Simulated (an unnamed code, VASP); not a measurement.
**TiTeS (1T-TiSTe 3 layers, AA): VASP beside the unnamed code**

One calculation is typed for both programs; each brings its own data sets. How far apart do they land? Of the first pair: The structure shown is the start of the unnamed-code relaxation below; VASP solves that cell, so the two are compared at the walk's first step.

Calculated with the unnamed code; plane waves, with VASP 6.6.1 beside it; PBE with D3(BJ).

## Step 1: The structure

The cell holds 9 atoms: 3 Te, 3 Ti and 3 S. Its edges and angles: a = 3.580 Å, b = 3.580 Å, c = 56.630 Å, α = 90.0°, β = 90.0°, γ = 120.0°. Vacuum lies along c. The height across the vacuum is the one that the program set for its solve, not the one typed.

## Step 2: unnamed code: relaxation, PBE with D3(BJ)

The unnamed code runs on its default PAW (the set named soft_2) files.

The two programs are compared at the cell with which this relaxation starts, whose forces are those of its first step.

File input.yaml:

```yaml
crystal:
  lattice:
    - [3.58, 0.0, 0.0]
    - [-1.79, 3.1003709455, 0.0]
    - [0.0, 0.0, 30.4152479852]
  atoms:
    - { symbol: Te, position: [0.6666666667, 0.3333333333, 0.2301477208] }
    - { symbol: Ti, position: [0.0, 0.0, 0.2941841009] }
    - { symbol: S, position: [0.3333333333, 0.6666666667, 0.341004924] }
    - { symbol: Te, position: [0.6666666667, 0.3333333333, 0.4445713984] }
    - { symbol: Ti, position: [0.0, 0.0, 0.5086077785] }
    - { symbol: S, position: [0.3333333333, 0.6666666667, 0.5554286016] }
    - { symbol: Te, position: [0.6666666667, 0.3333333333, 0.658995076] }
    - { symbol: Ti, position: [0.0, 0.0, 0.7230314561] }
    - { symbol: S, position: [0.3333333333, 0.6666666667, 0.7698522792] }
  periodic: [true, true, false]
kpoints:
  mp_grid: { grid: [9, 9, 1] }
hamiltonian:
  xc: pbe
  dispersion: d3bj
scf:
  occupations: { method: fermi_dirac, width: 0.05 }
relax:
  f_tol: 0.01
  max_steps: 90
  cell: {}
```

The run is started by

```bash
$ dft run input.yaml --threads 4 --pin off --max-ram 8192MiB --backend cpu --events-out ev --progress --plain --runs-dir out
```

Numbers of over 12 decimals in the logs are rounded to 6 here.

Output:

```text
Warning: crystal.periodic: the lattice vector that does not repeat stood 0.000° off the slab's normal, 30.415 Å along it as the deck builds it. The run solves the slab on a vector along the normal, 56.630 Å long, with every atom where it was (on the deck's vector they left 14.00 Å outside them, and the widest stretch free of ions among them is 3.15 Å). A fractional position that the run reports is one of the run's ce [...]
crystal.periodic: the lattice vector that does not repeat stood 0.000° off the slab's normal, 30.415 Å along it as the deck builds it. The run solves the slab on a vector along the normal, 56.630 Å long, with every atom where it was (on the deck's vector they left 14.00 Å outside them, and the widest stretch free of ions among them is 3.15 Å). A fractional position that the run reports is one of the run's cell, which [...]
Engine: dft, x86_64-unknown-linux-gnu
Pseudopotentials: kind: paw
Pseudopotential: Te, paw, valence charge 16, recommended cutoff 420 eV (normal), Te.paw
Pseudopotential: Ti, paw, valence charge 12, recommended cutoff 420 eV (normal), Ti.paw
Pseudopotential: S, paw, valence charge 6, recommended cutoff 420 eV (normal), S.paw
Functional definition: PBE
  parameter kappa = 0.804
  parameter beta = 0.066725
  exchange = pbe_x(kappa = kappa, mu = beta*pi^2/3)
  correlation = pbe_c(beta = beta)
Crystal: 9 atoms, lattice volume = 628.560 Å³
Basis set: ecut = 420 eV, 12099 PW (Γ), exchange–correlation on 48×48×768 points (8 copies of the dense FFT grid, shifted against one another)
Bands: 62, of which v1, the nominal top of the filled ones, is band 51 counted from 1 (50 counted from 0)
Symmetry: 6 space group operations
Space group: P3m1 (ITA 156), of the structure as read, at distance tolerance 8.6e-5 Å
k-points: 12 of 81 (time reversal used)
Non-local potential: Te, projectors of the file, l = 0: 2, l = 1: 2, l = 2: 2, l = 3: 2
Non-local potential: Ti, projectors of the file, l = 0: 3, l = 1: 2, l = 2: 3, l = 3: 1
Non-local potential: S, projectors of the file, l = 0: 2, l = 1: 2, l = 2: 2
PAW form: soft (Blöchl's): semilocal exchange-correlation on the pseudo side does not see the compensation charge
[...]
Crystal: 9 atoms, lattice volume = 608.882 Å³
iter 1 solved again at ethr=2.58e-6 eV; its pass at ethr=3.10e-3 eV (dr2=2.63e-3 eV) is discarded
SCF iter   1: F=—  HF=-31157.851689 eV  |F-HF|=—  |Δ(HF+E_count)|=         —  Δρ=6.61e-4  dr2=2.88e-3  ethr=2.58e-6  ⟨swp⟩=3.1  Hψ=3886  notcnv=0
preconditioner: auto → LDOS  [metal: Δε(μ)=0.027 eV  Ē_g=6.603 eV  σ=0.050 eV  W_gap=0.13  n_scr=36 (ndim 8)  ℏωp=10.4 eV  f_vac=0.663  D(μ)=5.04/eV (n_scr^D=22)  β→1.0]
SCF iter   2: F=—  HF=-31157.851558 eV  |F-HF|=—  |Δ(HF+E_count)|=   1.31e-4  Δρ=2.39e-4  dr2=7.30e-4  ethr=2.58e-6  ⟨swp⟩=3.5  Hψ=1649  notcnv=0
SCF iter   3: F=—  HF=-31157.851447 eV  |F-HF|=—  |Δ(HF+E_count)|=   1.10e-4  Δρ=7.23e-5  dr2=7.31e-5  ethr=7.16e-7  ⟨swp⟩=2.7  Hψ=1178  notcnv=0
SCF iter   4: F=—  HF=-31157.851436 eV  |F-HF|=—  |Δ(HF+E_count)|=   1.13e-5  Δρ=2.78e-5  dr2=2.33e-5  ethr=7.17e-8  ⟨swp⟩=3.3  Hψ=1544  notcnv=0
SCF iter   5: F=—  HF=-31157.851438 eV  |F-HF|=—  |Δ(HF+E_count)|=   1.80e-6  Δρ=1.06e-5  dr2=1.74e-6  ethr=2.29e-8  ⟨swp⟩=2.8  Hψ=1001  notcnv=0
SCF iter   6: F=—  HF=-31157.851625 eV  |F-HF|=—  |Δ(HF+E_count)|=   1.87e-4  Δρ=3.97e-6  dr2=2.23e-7  ethr=1.71e-9  ⟨swp⟩=3.2  Hψ=1363  notcnv=0
SCF iter   7: F=—  HF=-31157.851625 eV  |F-HF|=—  |Δ(HF+E_count)|=   8.47e-8  Δρ=1.27e-6  dr2=2.60e-8  ethr=2.19e-10  ⟨swp⟩=3.1  Hψ=1259  notcnv=0
SCF iter   8: F=-31157.851625 eV  HF=-31157.851625 eV  |F-HF|=5.70e-9  |Δ(HF+E_count)|=   2.86e-8  Δρ=3.92e-7  dr2=3.55e-9  ethr=2.10e-11  ⟨swp⟩=6.3  Hψ=2918  notcnv=0
SCF 6 converged in 8 iterations: F = -31157.851625 eV  dr2 = 3.55e-9
relax step   6: F+E_penalty+E_count = -31157.85162499 eV  Δ(F+E_penalty+E_count) = -1.450e-5 eV  max|allowed force component| = 1.647e-2 eV/Å  Δτ_max = 0.0172 Å  P = +0.003 N/m  Ω = 608.882 Å³  energy of the carried Pulay correction = +6.696e-4 eV  fix = [c, alpha, beta]  reactions: c +0.000 N/m  (8 SCF iters, dr2 threshold 2.15e-8 eV, accepted)
[...]
relax step   7: F+E_penalty+E_count = -31157.85173879 eV  Δ(F+E_penalty+E_count) = -1.138e-4 eV  max|allowed force component| = 1.153e-3 eV/Å  Δτ_max = 0.0080 Å  P = -0.002 N/m  Ω = 608.860 Å³  energy of the carried Pulay correction = +6.704e-4 eV  fix = [c, alpha, beta]  reactions: c -0.000 N/m  (7 SCF iters, dr2 threshold 1.70e-8 eV, accepted)
[...]
relax step   8: F+E_penalty+E_count = -31157.85098390 eV  Δ(F+E_penalty+E_count) = +7.549e-4 eV  max|allowed force component| = 1.096e-3 eV/Å  Δτ_max = 0.0000 Å  P = +0.005 N/m  Ω = 608.860 Å³  fix = [c, alpha, beta]  reactions: c +0.000 N/m  stress off target by 5.17e-3 N/m on what of the cell is left free  SCF on the basis re-selected at this cell (its energy is not comparable with the rows above)  (7 SCF iters)
basis re-selected at this cell: Δ(F+E_penalty+E_count) = +7.549e-4 eV, ΔP = +0.007 N/m vs the last step (what re-selecting the basis moved, of the pressure what is left beyond the Pulay correction that the steps carried, after the strain that the cell walked since its last selection, with what the two solves' SCF thresholds leave and, on support functions, any second-order correction that the steps lacked; it is no m [...]
SCF converged after 7 iterations
Free energy (F): -31157.850984 eV
Harris-Foulkes:  -31157.850984 eV  (|F-HF|=2.33e-10)
Internal energy: -31157.812517 eV  (E = F + TS)
E sigma→0 (E₀):  -31157.831750 eV
Entropy (-TS):   -0.038467 eV (-4.274 meV/atom)
Fermi energy:    -4.890834 eV
--- Per-component energies (eV) ---
  E_band       = -2806.038596
  E_kinetic    = 1683.275634
  E_local      = -724973.870461  (includes V_loc(G=0)·N_el)
  E_nonlocal   = -822.982157
  E_hartree    = 361959.308466
  E_xc         = -960.477909
  E_vxc        = -945.737849  (∫ρ·V_xc dr)
  E_paw        = -18929.686101  (= ΣΔE_a)
  E_vpaw       = -1665.341205  (= ΣTr[D̂ρ^β])
  E_aug_tail   = -0.000168  (compensation charges beyond the density's cutoff)
  E_ewald      = 350890.313226
  E_disp       = -3.693046  (pairwise vdW)
  E_smearing   = -0.038467  (= −TS)
  E_closure    = 0.000000  (closes the sum)
  Σ components = -31157.850984   (vs F -31157.850984, Δ=0.00e0)
--- Forces (eV/Å), atoms counted from 1 ---
  atom   1  Te     0.00000000     0.00000000     0.00106830
  atom   2  Ti     0.00000000    -0.00000000    -0.00012547
  atom   3  S      0.00000000    -0.00000000    -0.00008249
  atom   4  Te     0.00000000     0.00000000    -0.00086920
  atom   5  Ti    -0.00000000    -0.00000000    -0.00065119
  atom   6  S      0.00000000    -0.00000000    -0.00034732
  atom   7  Te     0.00000000     0.00000000    -0.00019098
  atom   8  Ti    -0.00000000    -0.00000000     0.00109597
  atom   9  S      0.00000000    -0.00000000     0.00009978
  max |Σ_I F_I| component: 2.60e-6 eV/Å
--- 2D stress c σ (N/m, compression-positive) ---
        0.005173      -0.000000      -0.000000
       -0.000000       0.005173      -0.000000
       -0.000000      -0.000000       0.000000
  P = ½ c Tr σ = 0.0052 N/m
--- Relaxed structure (7 steps of the walk, 7 accepted, 1 SCFs on fresh bases) ---
  F+E_penalty+E_count = -31157.85098390 eV   max|allowed force component| = 1.096e-3 eV/Å   (the final SCF, on the basis selected at the relaxed cell)
  cell:  # Å, volume = 608.8599 Å³
    - [3.523451, 0, 0]
    - [-1.761725, 3.051398, 0]
    - [0, 0, 56.630496]
  atoms:
    - { symbol: Te, position: [0.666667, 0.333333, 0.132201] }
    - { symbol: Ti, position: [0, 0, 0.165794] }
    - { symbol: S, position: [0.333333, 0.666667, 0.188068] }
    - { symbol: Te, position: [0.666667, 0.333333, 0.240360] }
    - { symbol: Ti, position: [0, 0, 0.273806] }
    - { symbol: S, position: [0.333333, 0.666667, 0.296105] }
    - { symbol: Te, position: [0.666667, 0.333333, 0.348348] }
    - { symbol: Ti, position: [0, 0, 0.381975] }
    - { symbol: S, position: [0.333333, 0.666667, 0.404084] }
```

Wall time 69 s (4 threads of Intel Xeon Platinum 8375C at 2.90GHz (Ice Lake), shared host); peak memory 1.4 GiB.

## Step 3: VASP: single point, PBE with D3(BJ), start cell, pair 1

The same cell, functional, mesh and smearing now go to VASP, with its own data sets.

Lines of VASP's logs that name or quote its potential files are left out.

File INCAR:

```
SYSTEM = TiTeS
PREC = Accurate
ENCUT = 400
EDIFF = 1E-06
NELM = 120
ISMEAR = -1
SIGMA = 0.05
LREAL = .FALSE.
ALGO = Normal
GGA = PE
IVDW = 12
NBANDS = 45
LASPH = .TRUE.
LORBIT = 11
LWAVE = .FALSE.
LCHARG = .FALSE.
ISIF = 2
LDIPOL = .TRUE.
IDIPOL = 3
DIPOL = 0.5 0.5 0.27
LVHAR = .TRUE.
GGA_COMPAT = .FALSE.
NELMDL = -8
KPAR = 2
```

File POSCAR:

```
TiTeS
1.0
    3.5800000000      0.0000000000      0.0000000000
   -1.7900000000      3.1003710000      0.0000000000
    0.0000000000      0.0000000000     56.6304960000
Te Ti S
3 3 3
Direct
    0.6666666667      0.3333333333      0.1236083117
    0.6666666667      0.3333333333      0.2387715093
    0.6666666667      0.3333333333      0.3539347245
    0.0000000000      1.0000000000      0.1580011236
    0.0000000000      1.0000000000      0.2731643389
    0.0000000000      1.0000000000      0.3883275365
    0.3333333334      0.6666666666      0.1831477690
    0.3333333334      0.6666666666      0.2983109842
    0.3333333334      0.6666666666      0.4134741818
```

File KPOINTS:

```
Automatic mesh
0
Gamma
9 9 1
0 0 0
```

Potentials, in the order of the species: Te, Ti_sv and S (PBE family, release 64).

The run is started by

```bash
$ mpirun -np 2 vasp_std
```

Output:

```text
[banner, memory and clock lines left out]
running    2 mpi-ranks, on    1 nodes
 distrk:  each k-point on    1 cores,    2 groups
 distr:  one band on    1 cores,    1 groups

 POSCAR found type information on POSCAR TeTiS
 POSCAR found :  3 types and       9 ions
 LDA part: xc-table for (Slater+PW92), standard interpolation
|                                                                             |
|           W    W    AA    RRRRR   N    N  II  N    N   GGGG   !!!           |
|           W    W   A  A   R    R  NN   N  II  NN   N  G    G  !!!           |
|           W    W  A    A  R    R  N N  N  II  N N  N  G       !!!           |
|           W WW W  AAAAAA  RRRRR   N  N N  II  N  N N  G  GGG   !            |
|           WW  WW  A    A  R   R   N   NN  II  N   NN  G    G                |
|           W    W  A    A  R    R  N    N  II  N    N   GGGG   !!!           |
|                                                                             |
|     One of the lattice vectors is very long (>50 A), but AMIN is rather     |
|     large. This can spoil convergence since charge sloshing might occur     |
|     along the long lattice vector. If problems with convergence are         |
|     observed, try to decrease AMIN to a smaller value (e.g. 0.01).          |
|     Note: This warning only applies if the self-consistency cycle is        |
|     used.                                                                   |
|                                                                             |

 POSCAR, INCAR and KPOINTS ok, starting setup
 FFT: planning ... GRIDC
 FFT: planning ... GRID_SOFT
 FFT: planning ... GRID
 WAVECAR not read
 entering main loop
       N       E                     dE             d eps       ncg     rms          rms(c)
DAV:   1     0.584349035526E+03    0.58435E+03   -0.28521E+04  1304   0.107E+03
DAV:   2     0.250212216757E+02   -0.55933E+03   -0.54692E+03  1371   0.312E+02
DAV:   3    -0.529551148035E+02   -0.77976E+02   -0.77231E+02  1470   0.108E+02
[... 8 lines left out ...]
DAV:  12    -0.154057926292E+03   -0.20086E+02   -0.15373E+02  1271   0.315E+01    0.505E+01
DAV:  13    -0.576811165997E+02    0.96377E+02   -0.33657E+02  1605   0.369E+01    0.296E+01
DAV:  14    -0.557637715501E+02    0.19173E+01   -0.25216E+02  1449   0.277E+01    0.163E+01
[...]
DAV:  29    -0.540299466623E+02    0.70743E-03   -0.16545E-03  1511   0.164E-01    0.771E-01
DAV:  30    -0.540298690559E+02    0.77606E-04   -0.16376E-04  1304   0.506E-02    0.765E-01
DAV:  31    -0.540297281320E+02    0.14092E-03   -0.10527E-04  1344   0.315E-02    0.760E-01
DAV:  32    -0.540295835521E+02    0.14458E-03   -0.44118E-04  1472   0.691E-02    0.745E-01
DAV:  33    -0.540295455098E+02    0.38042E-04   -0.95016E-05  1328   0.327E-02    0.737E-01
DAV:  34    -0.540295243332E+02    0.21177E-04   -0.28376E-05  1464   0.161E-02    0.737E-01
DAV:  35    -0.540295270839E+02   -0.27507E-05   -0.60282E-06  1244   0.853E-03    0.738E-01
DAV:  36    -0.540295271853E+02   -0.10137E-06   -0.60503E-06  1016   0.722E-03
   1 F= -.57417475E+02 E0= -.57399965E+02  d E =-.350204E-01
```

Parts of OUTCAR (step 3):

```text
ion  position               nearest neighbor table
   1  0.667  0.333  0.124-   4 2.84   4 2.84   4 2.84
   2  0.667  0.333  0.239-   5 2.84   5 2.84   5 2.84
   3  0.667  0.333  0.354-   6 2.84   6 2.84   6 2.84
   4  0.000  0.000  0.158-   7 2.51   7 2.51   7 2.51   1 2.84   1 2.84   1 2.84
[... 4 lines left out ...]
   9  0.333  0.667  0.413-   6 2.51   6 2.51   6 2.51

  LATTYP: Found a hexagonal cell.
 ALAT       =     3.5800000000
 C/A-ratio  =    15.8185743017

 Subroutine GETGRP returns: Found  6 space group operations
 (whereof  6 operations were pure point group operations)

The static configuration has the point symmetry C_3v.

 Found     12 irreducible k-points:

   k-points           NKPTS =     12   k-points in BZ     NKDIM =     12   number of bands    NBANDS=     45

   dimension x,y,z NGX =    24 NGY =   24 NGZ =  378
   dimension x,y,z NGXF=    48 NGYF=   48 NGZF=  756

   ENCUT  =  400.0 eV  29.40 Ry    5.42 a.u.   5.84  5.84 92.35*2*pi/ulx,y,z

   NELECT =      72.0000    total number of electrons

 k-points in reciprocal lattice and weights: Automatic mesh
   0.00000000  0.00000000  0.00000000       0.012
   0.11111111  0.00000000  0.00000000       0.074
   0.22222222 -0.00000000  0.00000000       0.074
   0.33333333  0.00000000  0.00000000       0.074
   0.44444444 -0.00000000  0.00000000       0.074
   0.11111111  0.11111111  0.00000000       0.074
   0.22222222  0.11111111  0.00000000       0.148
   0.33333333  0.11111111  0.00000000       0.148
   0.44444444  0.11111111  0.00000000       0.074
   0.22222222  0.22222222  0.00000000       0.074
   0.33333333  0.22222222  0.00000000       0.148
   0.33333333  0.33333333  0.00000000       0.025

 dipolmoment           0.000000      0.000000      0.071316 electrons x Angstroem

 average (electrostatic) potential at core
       1 -95.6571       2 -95.6829       3 -95.6297       4 -83.2632       5 -83.2658
       6 -83.2504       7 -92.8571       8 -92.8458       9 -92.6932

 E-fermi :  -1.3994

 k-point     1 :       0.0000    0.0000    0.0000
  band No.  band energies     occupation
    ...
     26      -3.6931      2.00000
     27      -3.5793      2.00000
     28      -3.5793      2.00000
     29      -3.2690      2.00000
     30      -2.5603      2.00000
     31      -1.0046      0.00074
     32      -1.0046      0.00074
     33      -1.0003      0.00068
     34      -1.0003      0.00068
     35      -0.9559      0.00028
    ...

 k-point     2 :       0.1111    0.0000    0.0000
  band No.  band energies     occupation
    ...
     30      -2.4647      2.00000
     31      -1.8425      1.99972
     32      -1.7811      1.99903
     33      -1.7196      1.99670
     34      -1.3677      0.69341
     35      -1.3296      0.39707
     36      -1.2808      0.17078
     37      -0.9036      0.00010
     38      -0.8775      0.00006
     39      -0.8399      0.00003
    ...

 k-point     3 :       0.2222   -0.0000    0.0000
  band No.  band energies     occupation
    ...
     32      -2.8040      2.00000
     33      -2.4678      2.00000
     34      -1.7767      1.99894
     35      -1.7234      1.99694
     36      -1.6715      1.99138
     37      -1.1472      0.01281
     38      -1.1005      0.00505
     39      -1.0529      0.00195
     40      -0.3436      0.00000
     41      -0.1877      0.00000
    ...

 Edisp (eV)   -3.38795

  Total      -8.04644    -8.04644   -11.12986     0.00000     0.00000     0.00000
  in kB     -20.51009   -20.51009   -28.36959     0.00000     0.00000     0.00000
  external pressure =      -23.13 kB  Pullay stress =        0.00 kB

  energy-cutoff  :      400.00
  volume of cell :      628.56
      direct lattice vectors                 reciprocal lattice vectors
     3.580000000  0.000000000  0.000000000     0.279329609  0.161271022  0.000000000
    -1.790000000  3.100371000  0.000000000     0.000000000  0.322542044  0.000000000
     0.000000000  0.000000000 56.630496000     0.000000000  0.000000000  0.017658330

 POSITION                                       TOTAL-FORCE (eV/Angst)
 -----------------------------------------------------------------------------------
      1.79000      1.03346      7.00000        -0.000000      0.000000      0.653247
      1.79000      1.03346     13.52175         0.000000     -0.000000      0.600768
      1.79000      1.03346     20.04350         0.000000     -0.000000      0.499462
      0.00000      0.00000      8.94768        -0.000000     -0.000000      0.896696
      0.00000      0.00000     15.46943        -0.000000      0.000000      0.819039
      0.00000      0.00000     21.99118        -0.000000      0.000000      0.988701
      0.00000      2.06691     10.37175        -0.000000      0.000000     -1.423583
      0.00000      2.06691     16.89350        -0.000000      0.000000     -1.425275
      0.00000      2.06691     23.41525         0.000000      0.000000     -1.609054
 -----------------------------------------------------------------------------------
    total drift:                                0.000000     -0.000001     -0.001813

  FREE ENERGIE OF THE ION-ELECTRON SYSTEM (eV)
  ---------------------------------------------------
  free  energy   TOTEN  =       -57.4174751495 eV

  energy  without entropy=      -57.3824547851  energy(sigma->0) =      -57.39996497

 vacuum level on the upper side and lower side of the slab         4.400         3.249

 total charge
# of ion       s       p       d       tot
------------------------------------------
    1        1.393   1.954   0.037   3.383
    2        1.399   1.942   0.039   3.380
    3        1.398   1.940   0.038   3.376
    4        2.162   6.122   1.798  10.083
    5        2.163   6.123   1.812  10.098
    6        2.164   6.124   1.779  10.068
    7        1.352   2.337   0.000   3.689
    8        1.352   2.338   0.000   3.690
    9        1.354   2.326   0.000   3.679
--------------------------------------------------
tot         14.736  31.206   5.504  51.445

[... 3 further parts left out ...]
```

This run has no spin polarisation, so a moment on Ti, if there is one, isn't seen.

## Going back: the electronic cycle stopped too early

The electronic cycle of VASP's single point in step 3 ended like this:

```text
DAV:  34    -0.540295243332E+02    0.21177E-04   -0.28376E-05  1464   0.161E-02    0.737E-01
DAV:  35    -0.540295270839E+02   -0.27507E-05   -0.60282E-06  1244   0.853E-03    0.738E-01
DAV:  36    -0.540295271853E+02   -0.10137E-06   -0.60503E-06  1016   0.722E-03
```

It met EDIFF = 1e-06 eV while the density's residual, rms(c) in the last column, was still 0.074. EDIFF only tests the change in energy from one step to the next, and that can pause while the density is still moving.

The rerun has a tighter EDIFF. Changes to INCAR:

```diff
-EDIFF = 1E-06
+EDIFF = 1E-09
-NELM = 120
+NELM = 300
-KPAR = 2
+KPAR = 4
```

KPAR shares the k points among the ranks. Started by `mpirun -np 4 vasp_std`, it ends with:

```text
DAV:  81    -0.540289988980E+02   -0.41127E-08    0.50034E-10   540   0.227E-05    0.529E-05
DAV:  82    -0.540289989066E+02   -0.85656E-08    0.50410E-10   540   0.241E-05    0.319E-05
DAV:  83    -0.540289989075E+02   -0.97589E-09    0.51526E-10   540   0.156E-05
   1 F= -.57416947E+02 E0= -.57399356E+02  d E =-.351812E-01
```

The runs side by side:

| run | EDIFF (eV) | last rms(c) | energy (eV) | largest force (eV/Å) |
| --- | --- | --- | --- | --- |
| first run | 1e-06 | 7.4e-02 | -57.4000 | 1.609 |
| the same again | 1e-06 | 7.4e-02 | -57.4000 | 1.609 |
| test | 1e-08 | 3.2e-06 | -57.3994 | 1.587 |
| rerun | 1e-09 | 3.2e-06 | -57.3994 | 1.587 |

The last step of the series changes these results by at most 0.0001 eV and 0.001 eV/Å, which is about how well the rerun is converged in this setting. The first run was on 2 MPI ranks of Intel Xeon Platinum 8259CL at 2.50GHz (Skylake/Cascade Lake), shared host. The new runs used another build of VASP 6.6.1, on 4 MPI ranks of AMD EPYC (Zen 3) in a virtual machine, shared host.

Single force components change by up to 0.037 eV/Å. These values supersede the first ones. Other numbers and conclusions above still rest on the first settings, and may be off too.

[end of part 1 of 2]

[Lines on the potential files, build, host, timing and source positions are cut from VASP's logs without a mark.]

[Logs are printed without paths, hosts, clocks, repeated set-up lines and the standing remarks that a program may print on its own settings, such as how far it seeks lower states.]

[Hosts, paths, dates, database ids (printed as entryN), source tags and the programs' standing remarks are cut or masked in the printed files.]

[VASP runs that did not converge can be left out without a line of their own.]
